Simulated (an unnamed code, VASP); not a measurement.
# Cross-check of CuNi (Cu-Ni stack, (111) layers) between VASP and the unnamed code, part 2 of 2

One calculation is typed for both programs; each brings its own data sets. How far apart do they land? Of the first pair: The structure shown is the end of the unnamed-code relaxation below.

VASP 6.6.1 and the unnamed code.

So far. Step 4 (Differences): The largest component of a force difference here is 11 meV/Å. Where the cell holds vacuum, a pressure given here is an average over it and none of the material.

### 6. VASP: single point, PBEsol, start cell, pair 2

Level of this step: PBEsol, zero-moment start; plane waves and PAW (Cu, Ni) (VASP).

The same cell, functional, mesh and smearing now go to VASP, with its own data sets.

File INCAR:

```
SYSTEM = CuNi
PREC = Accurate
ENCUT = 520
EDIFF = 1E-06
NELM = 200
ISMEAR = 0
SIGMA = 0.1
LREAL = .FALSE.
ALGO = Normal
GGA = PS
NBANDS = 17
ISPIN = 2
MAGMOM = 0 -0
LASPH = .TRUE.
LMAXMIX = 4
LORBIT = 11
LWAVE = .FALSE.
LCHARG = .FALSE.
ISIF = 2
LDIPOL = .TRUE.
IDIPOL = 3
DIPOL = 0.5 0.5 0.234
LVHAR = .TRUE.
GGA_COMPAT = .FALSE.
NELMDL = -8
KPAR = 2
```

File POSCAR:

```
CuNi
1.0
    2.4890170000      0.0000000000      0.0000000000
   -1.2445090000      2.1555520000      0.0000000000
    0.0000000000      0.0000000000     27.8645450000
Cu Ni
1 1
Direct
    0.0000000000      0.0000000000      0.1973834132
    0.3333335446      0.6666668213      0.2703173872
```

File KPOINTS:

```
Automatic mesh
0
Gamma
15 15 1
0 0 0
```

PAW data sets: Cu and Ni (PBE family, release 64).

Started as:

```
$ mpirun -np 2 vasp_std
```

Numbers of over 12 decimals in the logs are rounded to 6 here.

The program printed:

```text
[banner, memory and clock lines left out]
running    2 mpi-ranks, on    1 nodes
[...]
[... a notice as in an earlier step ...]

 LDA part: xc-table for (Slater+PW92), standard interpolation
 POSCAR, INCAR and KPOINTS ok, starting setup
[...]
entering main loop
       N       E                     dE             d eps       ncg     rms          rms(c)
DAV:   1     0.129638802578E+03    0.12964E+03   -0.80066E+03  1836   0.105E+03
DAV:   2    -0.610591459053E+01   -0.13574E+03   -0.12826E+03  1876   0.243E+02
DAV:   3    -0.109025571103E+02   -0.47966E+01   -0.47356E+01  2277   0.655E+01
DAV:   4    -0.109974719185E+02   -0.94915E-01   -0.91262E-01  2388   0.999E+00
[...]
DAV:  25    -0.908666282826E+01   -0.18428E-04   -0.10789E-06  1576   0.351E-03    0.344E-04
DAV:  26    -0.908666733305E+01   -0.45048E-05   -0.17545E-07  1713   0.178E-03    0.443E-04
DAV:  27    -0.908666816946E+01   -0.83641E-06   -0.10887E-08  1785   0.807E-04
   1 F= -.90866682E+01 E0= -.90818702E+01  d E =-.959598E-02  mag=     0.0003
```

OUTCAR, selected parts (step 6):

```text
  Total       -2.0697576     -2.0697577     -0.5781768      0.0000005      0.0000000      0.0000000
  in kB      -22.1815425    -22.1815435     -6.1963068      0.0000051      0.0000000      0.0000000
  external PRESSURE =     -16.8531309 kB  Pullay stress =       0.0000000 kB

 POSITION                                       TOTAL-FORCE (eV/Angst)
 -----------------------------------------------------------------------------------
      0.00000      0.00000      5.50000        -0.000000      0.000000      0.279789
      0.00000      1.43703      7.53227         0.000000      0.000000     -0.279789
 -----------------------------------------------------------------------------------
    total drift:                                0.000003      0.000001      0.000995

  FREE ENERGIE OF THE ION-ELECTRON SYSTEM (eV)
  ---------------------------------------------------
  free  energy   TOTEN  =        -9.0866681695 eV

  energy  without entropy=       -9.0770721937  energy(sigma->0) =       -9.08187018

 magnetization (x)
# of ion       s       p       d       tot
------------------------------------------
    1       -0.000  -0.000   0.000  -0.000
    2       -0.000  -0.000   0.000   0.000
--------------------------------------------------
tot         -0.000  -0.000   0.000   0.000

[... 3 further parts left out ...]
[key lines of the parts left out:]
E-fermi :  -3.1462
```

This run allows spin, but its moments start at zero, where symmetry between the spins tends to hold them, although Ni can carry a moment. Its electron count is odd, so without a moment it is a metal by construction.

### 7. Side by side

What differs besides the data sets and the points named for the pairs above, as far as they apply: the data sets hold 37 valence electrons in the unnamed code (on its default PAW (the set named soft_2) files) and 21 in VASP. Total energies have different zeros and are not compared.

Forces (eV/Å; atoms numbered as in POSCAR):

| atom | unnamed code x, y, z | VASP x, y, z |
| --- | --- | --- |
| Cu1 | 0.000, 0.000, 0.290 | 0.000, 0.000, 0.280 |
| Ni2 | 0.000, 0.000, -0.290 | 0.000, 0.000, -0.280 |

The forces differ by 6.2 meV/Å r.m.s., which is 3.8 % of the r.m.s. force of 0.162 eV/Å (both taken over all components). Moments aren't recorded for both runs of this pair, so they may hold unlike magnetic states. Where the cell holds vacuum, a pressure given here is an average over it and none of the material.

### 8. The unnamed code: relaxation, PBEsol

This run makes the geometry at which the two programs are then compared.

The structure compared here is the end of the unnamed-code relaxation.

This is the run of step 5 again, met here at its other cell.

### 9. VASP: single point, PBEsol, relaxed cell, pair 3

The same cell, functional, mesh and smearing now go to VASP, with its own data sets.

INCAR is that of step 6.

File POSCAR:

```
CuNi
1.0
    2.4056207863      0.0000000000      0.0000000000
   -1.2028103932      2.0833287128      0.0000000000
    0.0000000000      0.0000000000     27.8645450283
Cu Ni
1 1
Direct
    0.0000000000      0.0000000000      0.1974674283
    0.3333333333      0.6666666667      0.2702333717
```

KPOINTS is that of step 6.

Started as:

```
$ mpirun -np 2 vasp_std
```

The program printed:

```text
[... set-up lines as in an earlier step ...]
 entering main loop
       N       E                     dE             d eps       ncg     rms          rms(c)
DAV:   1     0.131632794248E+03    0.13163E+03   -0.81318E+03  1836   0.106E+03
DAV:   2    -0.600384695438E+01   -0.13764E+03   -0.13027E+03  1895   0.247E+02
DAV:   3    -0.110396164590E+02   -0.50358E+01   -0.49677E+01  2261   0.673E+01
DAV:   4    -0.111338389027E+02   -0.94222E-01   -0.94143E-01  2350   0.103E+01
[...]
DAV:  27    -0.915775678469E+01   -0.15990E-05   -0.31896E-08  1753   0.131E-03    0.145E-04
DAV:  28    -0.915775812524E+01   -0.13405E-05   -0.32358E-08  1552   0.136E-03    0.145E-04
DAV:  29    -0.915775862570E+01   -0.50046E-06   -0.13101E-08  1659   0.180E-03
   1 F= -.91577586E+01 E0= -.91540581E+01  d E =-.740113E-02  mag=    -0.0000
```

Parts of OUTCAR (step 9):

```text
  Total        0.0898467      0.0898467      0.0212119     -0.0000000      0.0000000      0.0000000
  in kB        1.0308028      1.0308028      0.2433621     -0.0000000      0.0000000      0.0000000
  external PRESSURE =       0.7683226 kB  Pullay stress =       0.0000000 kB

 POSITION                                       TOTAL-FORCE (eV/Angst)
 -----------------------------------------------------------------------------------
      0.00000      0.00000      5.50234         0.000000     -0.000000     -0.016102
     -0.00000      1.38889      7.52993        -0.000000      0.000000      0.016102
 -----------------------------------------------------------------------------------
    total drift:                                0.000000      0.000000      0.000056

  FREE ENERGIE OF THE ION-ELECTRON SYSTEM (eV)
  ---------------------------------------------------
  free  energy   TOTEN  =        -9.1577586257 eV

  energy  without entropy=       -9.1503574925  energy(sigma->0) =       -9.15405806

 magnetization (x)
# of ion       s       p       d       tot
------------------------------------------
    1        0.000   0.000  -0.000   0.000
    2        0.000   0.000  -0.000  -0.000
--------------------------------------------------
tot          0.000   0.000  -0.000  -0.000

[... 1 part as in an earlier step ...]

[... 2 further parts left out ...]
[key lines of the parts left out:]
E-fermi :  -3.0468
```

The run ends at a pressure of 0.08 GPa, with forces up to 0.016 eV/Å.

### 10. Differences

What differs besides the data sets and the points named for the pairs above, as far as they apply: the data sets hold 37 valence electrons in the unnamed code (on its default PAW (the set named soft_2) files) and 21 in VASP. Total energies have different zeros and are not compared.

The largest component of a force difference here is 12 meV/Å. Where the cell holds vacuum, a pressure given here is an average over it and none of the material.

### 11. What came out

```yaml
r_m_s_force_difference_single_point_pbesol_relaxed_cell_pair_1: 6.1 meV/Å
r_m_s_force_difference_single_point_pbesol_start_cell_pair_2: 6.2 meV/Å
r_m_s_force_difference_single_point_pbesol_relaxed_cell_pair_3: 6.8 meV/Å
```

**Reading.** The r.m.s. force difference is 6.8 meV/Å (single point, PBEsol, relaxed cell, pair 3), within the 12 meV/Å picked in this series as the mark of a large difference. The data sets hold unlike numbers of valence electrons (37 in the unnamed code and 21 in VASP), so part of the differences may come from the potentials. How closely two codes agree says nothing of how well the functional describes the real material.

[Lines on the potential files, build, host, timing and source positions are cut from VASP's logs without a mark.]

[Logs are printed without paths, hosts, clocks, repeated set-up lines and the standing remarks that a program may print on its own settings, such as how far it seeks lower states.]

[Hosts, paths, dates, database ids (printed as entryN), source tags and the programs' standing remarks are cut or masked in the printed files.]
